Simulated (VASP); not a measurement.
Crystal: MgO.

```xyz
2
Lattice="0.0000 2.1267 2.1267 2.1267 0.0000 2.1267 2.1267 2.1267 0.0000" Properties=species:S:1:pos:R:3 pbc="T T T"
Mg    0.0000    0.0000    0.0000
O     2.1267    2.1267    2.1267
```

- Program: VASP 6.6.1
- Task: relaxation of cell and atoms
- Functional: LDA
- Potentials or basis: VASP PAW LDA potentials, release 64 (Mg_sv, O)
- Cutoff: 600 eV
- k mesh: 10 × 10 × 10
- Occupations: fermi-dirac, width 0.02 eV
- Spin: no spin polarisation

At the start: pressure -9.9 GPa; volume 9.62 Å³/atom.

Question: Where does the relaxation end?

Answer: Over 3 steps the energy falls by 19.9 meV/atom and the volume is 9.00 Å³/atom (-6.4 %); space group Fm-3m (No. 225, to 0.05 Å).

The path:
| step | energy change (eV) | largest force (eV/Å) | pressure (GPa) | volume (Å³) |
| --- | --- | --- | --- | --- |
| 1 | 0.0000 | 0.0000 | -9.86 | 19.24 |
| 2 | -0.0356 | 0.0000 | 3.75 | 17.64 |
| 3 | -0.0399 | 0.0000 | 0.03 | 18.01 |

Final structure:
```
CELL_PARAMETERS angstrom
0.00000 2.08044 2.08044
2.08044 0.00000 2.08044
2.08044 2.08044 0.00000
ATOMIC_POSITIONS crystal
Mg 0.00000 0.00000 0.00000
O 0.50000 0.50000 0.50000
```

Caveat: the cutoff is under 1.25 times the usual one of these potentials, so pressure, stress and relaxed cells hold a basis-set (Pulay) error.

Follow-up:

There is a fault in the input of the VASP run above. ENCUT = 600 eV leaves little margin over the default cutoff (ENMAX) of the Mg_sv potential. An incomplete basis shows most in the stress, where it acts as a false pressure (Pulay stress), and so also in a relaxed cell. The usual choice for stresses is about 1.3 times the largest ENMAX.

The run was repeated with this line in the INCAR, all else as before:

```
ENCUT = 650
```

|  | first run | second run |
| --- | --- | --- |
| relaxed volume per atom (Å³) | 9.00 | 8.99 |

Here the values hardly move, which could only be known by checking.

Both runs used VASP 6.6.1, the later one in a build with local bug fixes that don't change this comparison. The second took 13 s on one core of an Intel Xeon 6975P-C, on a shared host.

The calculation was started with:

```sh
cat potpaw_LDA.64/Mg_sv/POTCAR potpaw_LDA.64/O/POTCAR > POTCAR
mpirun -np 1 vasp_std > vasp.out
```
